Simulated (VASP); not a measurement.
# GaN: a GW gap and what it depends on, part 2 of 2

Aim: test the GW correction to the gap of GaN. The starting structure is a measured crystal structure from the Crystallography Open Database. The atoms were first relaxed with LDA in that cell, in a run that isn't shown, and the relaxed structure is the one below.

VASP 6.6.1.

Results so far: G0W0 (response cutoff 100 eV, 4×4×2 mesh) 2.95 eV; G0W0 (response cutoff 160 eV, 4×4×2 mesh) 3.01 eV.

### 4. GW0 with iterated eigenvalues (response cutoff 160 eV, 4×4×2 mesh)

Level of this step: evGW0 on LDA; plane waves and PAW (Ga_d_GW, N_GW) (VASP).

It reads the orbitals and their derivatives (WAVECAR and WAVEDER) of a run with the empty bands, which follows a ground-state run; neither is shown.

File INCAR:

```
SYSTEM = GaN
PREC = Accurate
ENCUT = 450
ISMEAR = 0
SIGMA = 0.01
LREAL = .FALSE.
GGA = CA
NBANDS = 216
ALGO = EVGW0
NELMGW = 4
ENCUTGW = 160
NOMEGA = 40
PRECFOCK = Fast
NBANDSGW = 32
LWAVE = .FALSE.
LCHARG = .FALSE.
```

File POSCAR:

```
GaN
1.0
    3.1972000000      0.0000000000      0.0000000000
   -1.5986000000      2.7688564210      0.0000000000
    0.0000000000      0.0000000000      5.2070000000
Ga N
2 2
Direct
    0.3333333333      0.6666666667      0.0916875968
    0.6666666667      0.3333333333      0.5916875968
    0.3333333333      0.6666666667      0.4683124032
    0.6666666667      0.3333333333      0.9683124032
```

File KPOINTS:

```
Automatic mesh
0
Gamma
4 4 2
0 0 0
```

Potentials, in the order of the species: Ga_d_GW and N_GW (LDA family, release 64).

Launch:

```sh
$ mpirun -np 8 vasp_std
```

Output:

```text
[banner, memory and clock lines left out]
running    8 mpi-ranks, on    1 nodes
[...]
[... a notice as in an earlier step ...]

 [... a notice as in an earlier step ...]

 LDA part: xc-table for (Slater(with rela. corr.)+CA(PZ))
 , standard interpolation
 found WAVECAR, reading the header
 POSCAR, INCAR and KPOINTS ok, starting setup
[...]
reading WAVECAR
 the WAVECAR file was read successfully
 initial charge from wavefunction
 available memory per node:     28.86 GB, setting MAXMEM to     29555

 The Fermi energy was updated, please check that it is located mid-gap
 values below the HOMO (VB) or above the LUMO (CB) will cause erroneous energies
 E-fermi :   5.7244

 calculate exact exchange contribution
 the WAVEDER file was read successfully
energies w=
    0.000    0.000    0.793    0.000    1.580    0.000    2.359    0.000
    3.126    0.000    3.877    0.000    4.612    0.000    5.331    0.000
    6.034    0.000    6.723    0.000    7.399    0.000    8.066    0.000
[...]
total number of BLAS operations        553.31 Gflops
NQ=   4    0.2500    0.2500    0.0000,
|.........|.........|.........|.........|.........|.........|.........|.........
 performed       2099000 updates of chi_q(r,r)
 total number of BLAS operations        778.72 Gflops
NQ=   5    0.0000    0.0000    0.5000,
|.........|.........|.........|.........|.........|.........|.........|.........
 performed       2437000 updates of chi_q(r,r)
 total number of BLAS operations        902.81 Gflops
NQ=   6    0.2500    0.0000    0.5000,
|.........|.........|.........|.........|.........|.........|.........|.........
 performed       3024000 updates of chi_q(r,r)
 total number of BLAS operations       1118.06 Gflops
NQ=   7    0.5000    0.0000    0.5000,
|.........|.........|.........|.........|.........|.........|.........|.........
 performed       3528000 updates of chi_q(r,r)
 total number of BLAS operations       1292.70 Gflops
NQ=   8    0.2500    0.2500    0.5000,
|.........|.........|.........|.........|.........|.........|.........|.........
 performed       4198000 updates of chi_q(r,r)
 total number of BLAS operations       1524.75 Gflops
 resolving degeneracies of screened two electron integrals

 calculate QP shifts <psi_nk| G(iteration)W_0 |psi_nk>: iteration 4
 entering main loop
```

Elapsed: 2.3 min, on 8 MPI ranks of Intel Xeon Platinum 8488C (Sapphire Rapids), shared host; peak memory 1.5 GiB; 17 min of CPU time.

Parts of OUTCAR (step 4):

```text
 QP shifts <psi_nk| G(iteration)W_0 |psi_nk>: iteration 2
 k-point   1 :       0.0000    0.0000    0.0000
  band No. old QP-enery  QP-energies   sigma(KS)   T+V_ion+V_H  V^pw_x(r,r')   Z            occupation Imag(sigma)
    ...
     15       3.2468       3.1437     -17.6142      20.7244     -20.7996       0.7547       2.0000       0.1456
     16       4.3474       4.2617     -18.2760      22.5102     -21.2431       0.7574       2.0000       0.1406
     17       4.3752       4.2880     -18.3869      22.6470     -21.4000       0.7575       2.0000       0.1403
     18       4.3752       4.2880     -18.3869      22.6470     -21.4000       0.7575       2.0000       0.1403
     19       7.3836       7.4835     -12.8429      20.3531      -8.8933       0.7894       0.0000      -0.0875
     20       9.8158       9.9532     -11.8538      21.8426      -7.3366       0.7944       0.0000      -0.0998
     21      14.8770      15.0744     -13.5768      28.7227      -7.7667       0.7342       0.0000      -0.1908
     22      15.3651      15.5256     -10.5740      26.1431      -5.2995       0.7864       0.0000      -0.1487
    ...

 QP shifts <psi_nk| G(iteration)W_0 |psi_nk>: iteration 3
 k-point   1 :       0.0000    0.0000    0.0000
  band No. old QP-enery  QP-energies   sigma(KS)   T+V_ion+V_H  V^pw_x(r,r')   Z            occupation Imag(sigma)
    ...
     15       3.1437       3.1206     -17.6114      20.7244     -20.7996       0.7550       2.0000       0.1455
     16       4.2617       4.2419     -18.2746      22.5102     -21.2431       0.7577       2.0000       0.1405
     17       4.2880       4.2677     -18.3858      22.6470     -21.4000       0.7575       2.0000       0.1400
     18       4.2880       4.2677     -18.3858      22.6470     -21.4000       0.7575       2.0000       0.1400
     19       7.4835       7.4938     -12.8565      20.3531      -8.8933       0.7901       0.0000      -0.0875
     20       9.9532       9.9724     -11.8652      21.8426      -7.3366       0.7943       0.0000      -0.1011
     21      15.0744      15.1092     -13.6012      28.7227      -7.7667       0.7384       0.0000      -0.1939
     22      15.5256      15.5522     -10.5836      26.1431      -5.2995       0.7863       0.0000      -0.1498
    ...

 QP shifts <psi_nk| G(iteration)W_0 |psi_nk>: iteration 4
 k-point   1 :       0.0000    0.0000    0.0000
  band No. old QP-enery  QP-energies   sigma(KS)   T+V_ion+V_H  V^pw_x(r,r')   Z            occupation Imag(sigma)
    ...
     15       3.1206       3.1149     -17.6114      20.7244     -20.7996       0.7551       2.0000       0.1454
     16       4.2419       4.2369     -18.2749      22.5102     -21.2431       0.7576       2.0000       0.1404
     17       4.2677       4.2626     -18.3861      22.6470     -21.4000       0.7574       2.0000       0.1399
     18       4.2677       4.2626     -18.3861      22.6470     -21.4000       0.7574       2.0000       0.1399
     19       7.4938       7.4941     -12.8590      20.3531      -8.8933       0.7905       0.0000      -0.0875
     20       9.9724       9.9747     -11.8672      21.8426      -7.3366       0.7944       0.0000      -0.1013
     21      15.1092      15.1154     -13.6050      28.7227      -7.7667       0.7380       0.0000      -0.1943
     22      15.5522      15.5565     -10.5854      26.1431      -5.2995       0.7862       0.0000      -0.1501
    ...

[... 3 parts as in an earlier step ...]

[... 1 further part left out ...]
[key lines of the parts left out:]
E-fermi :   5.7244
```

GW0 with iterated eigenvalues (response cutoff 160 eV, 4×4×2 mesh): the quasiparticle gap on this mesh is 3.232 eV, +1.378 eV from the LDA gap on the same points, with 216 bands.

### 5. G0W0 (response cutoff 100 eV, 5×5×3 mesh)

It reads the orbitals and their derivatives (WAVECAR and WAVEDER) of a run with the empty bands, which follows a ground-state run; neither is shown.

Changes to INCAR since step 4:

```diff
@@ -7,6 +7,6 @@
 GGA = CA
-NBANDS = 216
+NBANDS = 112
 ALGO = EVGW0
-NELMGW = 4
-ENCUTGW = 160
+NELMGW = 1
+ENCUTGW = 100
 NOMEGA = 40
```

POSCAR is that of step 4.

File KPOINTS:

```
Automatic mesh
0
Gamma
5 5 3
0 0 0
```

Launch:

```sh
$ mpirun -np 8 vasp_std
```

Output:

```text
[banner, memory and clock lines left out]
running    8 mpi-ranks, on    1 nodes
[...]
[... a notice as in an earlier step ...]

 [... a notice as in an earlier step ...]

 LDA part: xc-table for (Slater(with rela. corr.)+CA(PZ))
 , standard interpolation
 found WAVECAR, reading the header
 POSCAR, INCAR and KPOINTS ok, starting setup
[...]
reading WAVECAR
 the WAVECAR file was read successfully
 initial charge from wavefunction
 available memory per node:     28.71 GB, setting MAXMEM to     29401

 The Fermi energy was updated, please check that it is located mid-gap
 values below the HOMO (VB) or above the LUMO (CB) will cause erroneous energies
 E-fermi :   5.7126

 calculate exact exchange contribution
 the WAVEDER file was read successfully
energies w=
    0.000    0.000    0.837    0.000    1.669    0.000    2.492    0.000
    3.301    0.000    4.095    0.000    4.872    0.000    5.631    0.000
    6.374    0.000    7.101    0.000    7.816    0.000    8.520    0.000
[...]
total number of BLAS operations        239.00 Gflops
NQ=   6    0.0000    0.0000    0.3333,
|.........|.........|.........|.........|.........|.........|.........|.........
 performed       3076000 updates of chi_q(r,r)
 total number of BLAS operations        277.90 Gflops
NQ=   7    0.2000   -0.0000    0.3333,
|.........|.........|.........|.........|.........|.........|.........|.........
 performed       3738000 updates of chi_q(r,r)
 total number of BLAS operations        339.71 Gflops
NQ=   8    0.4000    0.0000    0.3333,
|.........|.........|.........|.........|.........|.........|.........|.........
 performed       4400000 updates of chi_q(r,r)
 total number of BLAS operations        392.70 Gflops
NQ=   9    0.2000    0.2000    0.3333,
|.........|.........|.........|.........|.........|.........|.........|.........
 performed       5191000 updates of chi_q(r,r)
 total number of BLAS operations        461.17 Gflops
NQ=  10    0.4000    0.2000    0.3333,
|.........|.........|.........|.........|.........|.........|.........|.........
 performed       5982000 updates of chi_q(r,r)
 total number of BLAS operations        524.49 Gflops
 resolving degeneracies of screened two electron integrals

 calculate QP shifts <psi_nk| G(iteration)W_0 |psi_nk>: iteration 1
 entering main loop
```

The job ended after 54 s (8 MPI ranks; peak memory 1.3 GiB).

Parts of OUTCAR (step 5):

```text
 QP shifts <psi_nk| G(iteration)W_0 |psi_nk>: iteration 1
 for sc-GW calculations column KS-energies equals QP-energies in previous step
 and V_xc(KS)=  KS-energies - (<T + V_ion + V_H > + <T+V_H+V_ion>^1  + <V_x>^1)
 k-point   1 :       0.0000    0.0000    0.0000
  band No.  KS-energies  QP-energies   sigma(KS)   V_xc(KS)     V^pw_x(r,r')   Z            occupation Imag(sigma)
    ...
     15       3.7498       3.4468     -17.3590     -16.9614     -20.7111       0.7621       2.0000       0.1293
     16       4.7404       4.5528     -18.0046     -17.7598     -21.1256       0.7664       2.0000       0.1165
     17       4.7816       4.5794     -18.1133     -17.8493     -21.2945       0.7658       2.0000       0.1173
     18       4.7816       4.5794     -18.1133     -17.8493     -21.2945       0.7658       2.0000       0.1173
     19       6.6436       7.5988     -12.5068     -13.7012      -9.1072       0.7998       0.0000      -0.0845
     20       8.8744      10.0398     -11.5173     -12.9690      -7.4389       0.8028       0.0000      -0.1068
     21      13.7681      15.1573     -13.0889     -14.9471      -7.7815       0.7476       0.0000      -0.2115
     22      14.4249      15.5968     -10.2467     -11.7196      -5.3233       0.7957       0.0000      -0.1652
    ...

[... 1 part as in an earlier step ...]

[... 2 further parts left out ...]
[key lines of the parts left out:]
E-fermi :   5.7126
```

G0W0 (response cutoff 100 eV, 5×5×3 mesh): the quasiparticle gap on this mesh is 3.019 eV, +1.157 eV from the LDA gap on the same points, with 112 bands.

### 6. G0W0 (response cutoff 100 eV, 4×4×2 mesh, 6 empty bands)

It reads the orbitals and their derivatives (WAVECAR and WAVEDER) of a run with the empty bands, which follows a ground-state run; neither is shown.

Changes to INCAR since step 5:

```diff
@@ -7,3 +7,3 @@
 GGA = CA
-NBANDS = 112
+NBANDS = 24
 ALGO = EVGW0
@@ -13,3 +13,3 @@
 PRECFOCK = Fast
-NBANDSGW = 32
+NBANDSGW = 24
 LWAVE = .FALSE.
```

POSCAR is that of step 5.

File KPOINTS:

```
Automatic mesh
0
Gamma
4 4 2
0 0 0
```

Launch:

```sh
$ mpirun -np 8 vasp_std
```

Output:

```text
[banner, memory and clock lines left out]
running    8 mpi-ranks, on    1 nodes
[...]
[... a notice as in an earlier step ...]

 [... a notice as in an earlier step ...]

 LDA part: xc-table for (Slater(with rela. corr.)+CA(PZ))
 , standard interpolation
 found WAVECAR, reading the header
 POSCAR, INCAR and KPOINTS ok, starting setup
[...]
reading WAVECAR
 the WAVECAR file was read successfully
 initial charge from wavefunction
 available memory per node:     28.98 GB, setting MAXMEM to     29670

 The Fermi energy was updated, please check that it is located mid-gap
 values below the HOMO (VB) or above the LUMO (CB) will cause erroneous energies
 E-fermi :   5.7244

 calculate exact exchange contribution
 the WAVEDER file was read successfully
energies w=
    0.000    0.000    0.825    0.000    1.646    0.000    2.457    0.000
    3.256    0.000    4.038    0.000    4.805    0.000    5.553    0.000
    6.286    0.000    7.004    0.000    7.709    0.000    8.404    0.000
[...]
total number of BLAS operations          7.46 Gflops
NQ=   4    0.2500    0.2500    0.0000,
|.........|.........|.........|.........|.........|.........|.........|.........
 performed        124000 updates of chi_q(r,r)
 total number of BLAS operations         11.47 Gflops
NQ=   5    0.0000    0.0000    0.5000,
|.........|.........|.........|.........|.........|.........|.........|.........
 performed        140000 updates of chi_q(r,r)
 total number of BLAS operations         13.21 Gflops
NQ=   6    0.2500    0.0000    0.5000,
|.........|.........|.........|.........|.........|.........|.........|.........
 performed        176000 updates of chi_q(r,r)
 total number of BLAS operations         16.52 Gflops
NQ=   7    0.5000    0.0000    0.5000,
|.........|.........|.........|.........|.........|.........|.........|.........
 performed        205000 updates of chi_q(r,r)
 total number of BLAS operations         18.92 Gflops
NQ=   8    0.2500    0.2500    0.5000,
|.........|.........|.........|.........|.........|.........|.........|.........
 performed        248000 updates of chi_q(r,r)
 total number of BLAS operations         22.70 Gflops
 resolving degeneracies of screened two electron integrals

 calculate QP shifts <psi_nk| G(iteration)W_0 |psi_nk>: iteration 1
 entering main loop
```

It took 6.6 s on 8 MPI ranks; peak memory 0.98 GiB; 48 s of CPU time.

From OUTCAR (step 6):

```text
 QP shifts <psi_nk| G(iteration)W_0 |psi_nk>: iteration 1
 for sc-GW calculations column KS-energies equals QP-energies in previous step
 and V_xc(KS)=  KS-energies - (<T + V_ion + V_H > + <T+V_H+V_ion>^1  + <V_x>^1)
 k-point   1 :       0.0000    0.0000    0.0000
  band No.  KS-energies  QP-energies   sigma(KS)   V_xc(KS)     V^pw_x(r,r')   Z            occupation Imag(sigma)
    ...
     15       3.7641       4.1858     -16.3988     -16.9604     -20.7996       0.7511       2.0000       0.1572
     16       4.7542       5.2183     -17.1369     -17.7560     -21.2431       0.7495       2.0000       0.1423
     17       4.7975       5.3234     -17.1528     -17.8496     -21.4000       0.7549       2.0000       0.1449
     18       4.7975       5.3234     -17.1528     -17.8496     -21.4000       0.7549       2.0000       0.1449
     19       6.6514       8.6803     -11.1319     -13.7017      -8.8933       0.7895       0.0000      -0.0933
     20       8.8765      11.4426      -9.7741     -12.9660      -7.3366       0.8039       0.0000      -0.1035
     21      13.7785      16.3546     -11.4303     -14.9441      -7.7667       0.7331       0.0000      -0.2241
     22      14.4255      17.7461      -7.6734     -11.7176      -5.2995       0.8211       0.0000      -0.1480
    ...

[... 1 part as in an earlier step ...]

[... 2 further parts left out ...]
[key lines of the parts left out:]
E-fermi :   5.7244
```

G0W0 (response cutoff 100 eV, 4×4×2 mesh, 6 empty bands): the quasiparticle gap on this mesh is 3.357 eV, +1.503 eV from the LDA gap on the same points, with 24 bands.

### 7. Comparison

```csv
run,LDA gap on the mesh (eV),GW gap (eV),correction (eV),bands
"G0W0 (response cutoff 100 eV, 4×4×2 mesh)",1.854,2.951,1.097,112
"G0W0 (response cutoff 160 eV, 4×4×2 mesh)",1.854,3.008,1.155,216
"GW0 with iterated eigenvalues (response cutoff 160 eV, 4×4×2 mesh)",1.854,3.232,1.378,216
"G0W0 (response cutoff 100 eV, 5×5×3 mesh)",1.862,3.019,1.157,112
"G0W0 (response cutoff 100 eV, 4×4×2 mesh, 6 empty bands)",1.854,3.357,1.503,24
```

### 8. What came out

```yaml
gap_g0w0_response_cutoff_100_ev_4x4x2_mesh: 2.951 eV
gap_g0w0_response_cutoff_160_ev_4x4x2_mesh: 3.008 eV
gap_gw0_with_iterated_eigenvalues_response_cutoff_160_ev_4x4x2_mesh: 3.232 eV
gap_g0w0_response_cutoff_100_ev_5x5x3_mesh: 3.019 eV
gap_g0w0_response_cutoff_100_ev_4x4x2_mesh_6_empty_bands: 3.357 eV
```

The correction to the LDA gap of GaN is +1.097 eV at a response cutoff of 100 eV, +1.155 eV at a response cutoff of 160 eV. The number of bands rises with the cutoff. On a 5×5×3 mesh in place of 4×4×2 the correction is +1.157 eV against +1.097 eV. The gap is read at the same k-points on both, so the correction itself hangs on the mesh. Iterating the eigenvalues in G raises the gap by +0.223 eV. With 6 empty bands alone, a slip made on purpose, the correction is +1.503 eV against +1.097 eV. Errors of the two band edges can cancel in a gap, so a value close to the better runs would prove nothing. From a response cutoff of 100 to 160 eV the correction still moves by +0.057 eV, so cutoff and bands aren't shown to be converged. The LDA gap along the bands, from another run on this structure, is 1.867 eV. On the 4×4×2 mesh it is 1.854 eV, so this mesh comes close to the edges. On the 5×5×3 mesh it is 1.862 eV, so this mesh comes close to the edges. Further runs on this material are not shown.

### Going back to the frequency grid

The main run discussed here is shown in an earlier part, not in this one.

VASP gave no warning about it, but the frequency grid of the run of G0W0 on LDA for GaN with 216 bands and a gap of 3.008 eV is coarse. With NOMEGA = 40 and the range left to VASP, the grid reaches 206 eV, and near 10 eV its points lie 0.66 eV apart. A coarse grid also brings a wide broadening, because the default CSHIFT goes as OMEGAMAX/NOMEGA, and that shifts the quasiparticle levels.

The cure is more frequencies, with the end of the grid's dense part (OMEGAMAX) set by hand. CSHIFT is fixed as well, or the broadening would change with every grid. After a fresh ground state and empty bands, the GW step runs with these changes:

```diff
-NOMEGA = 40
+NOMEGA = 384
+MAXMEM = 1400
+OMEGAMAX = 30
+CSHIFT = 0.2
```

MAXMEM only caps each rank's memory. Started by `mpirun -np 8 vasp_std`, it gives these band edges in OUTCAR:

```text
 k-point   1 :       0.0000    0.0000    0.0000
  band No.  KS-energies  QP-energies   sigma(KS)   V_xc(KS)     V^pw_x(r,r')   Z            occupation Imag(sigma)
    ...
     18       4.7975       4.4002     -18.3807     -17.8496     -21.4000       0.7481       2.0000       0.0198
     19       6.6514       7.3546     -12.7924     -13.7017      -8.8933       0.7733       0.0000      -0.0527
```

One finer run alone wouldn't show convergence, so it is part of a series:

| run | NOMEGA | OMEGAMAX (eV) | CSHIFT (eV) | spacing near 10 eV (eV) | gap (eV) | wall time |
| --- | --- | --- | --- | --- | --- | --- |
| first run | 40 | default | default | 0.66 | 3.008 | 36 s |
| the same again | 40 | default | default | 0.66 | 3.008 | 61 s |
| test | 192 | 30 | 0.4 | 0.30 | 2.978 | 75 s |
| test | 192 | 30 | 0.2 | 0.30 | 2.953 | 77 s |
| rerun | 384 | 30 | 0.2 | 0.15 | 2.954 | 1.7 min |

Doubling the grid from 192 to 384 points moves the gap by 2 meV. Halving the broadening from 0.4 to 0.2 eV moves it by 25 meV. The rerun is thus converged in the frequency integration to about 0.02 eV. Differences are taken before rounding. The first run was on 8 MPI ranks of Intel Xeon Platinum 8488C (Sapphire Rapids), shared host. The new runs used another build of VASP 6.6.1, on 8 MPI ranks of AMD EPYC (Zen 4) in a virtual machine, shared host.

Each of these GW runs was repeated in this way:

| run | first gap (eV) | rerun (eV) | change (eV) | NOMEGA | last doubling (eV) | wall time, on various hosts |
| --- | --- | --- | --- | --- | --- | --- |
| G0W0 on LDA, 24 bands, ENCUTGW 100 eV, 4×4×2 mesh (step 6) | 3.357 | 3.315 | -0.042 | 40 → 384 | +0.011 | 6.6 s (8 ranks) → 20 s (4 ranks) |
| G0W0 on LDA, 112 bands, ENCUTGW 100 eV, 4×4×2 mesh | 2.951 | 2.900 | -0.051 | 40 → 384 | +0.004 | 18 s (8 ranks) → 5 min (8 ranks) |
| G0W0 on LDA, 216 bands, ENCUTGW 160 eV, 4×4×2 mesh | 3.008 | 2.954 | -0.054 | 40 → 384 | +0.002 | 36 s (8 ranks) → 1.7 min (8 ranks) |
| evGW0 on LDA, 216 bands, ENCUTGW 160 eV, 4×4×2 mesh (step 4) | 3.232 | 3.181 | -0.051 | 40 → 384 | 0.000 | 2.3 min (8 ranks) → 5.3 min (8 ranks) |
| G0W0 on LDA, 112 bands, ENCUTGW 100 eV, 5×5×3 mesh (step 5) | 3.019 | 2.981 | -0.038 | 40 → 384 | +0.002 | 54 s (8 ranks) → 91 s (8 ranks) |

The coarse grids put every gap too high, by 0.04 to 0.05 eV. The reruns' values replace them. Differences between these gaps change by up to 0.016 eV. Anything else that rests on VASP's first quasiparticle levels still carries the first grid's error. Convergence in the bands, the response cutoff and the k mesh is a separate matter, which this test doesn't settle.

[Lines on the potential files, build, host, timing and source positions are cut from VASP's logs without a mark.]

[Logs are printed without paths, hosts, clocks, repeated set-up lines and the standing remarks that a program may print on its own settings, such as how far it seeks lower states.]

[Hosts, paths, dates, database ids (printed as entryN), source tags and the programs' standing remarks are cut or masked in the printed files.]
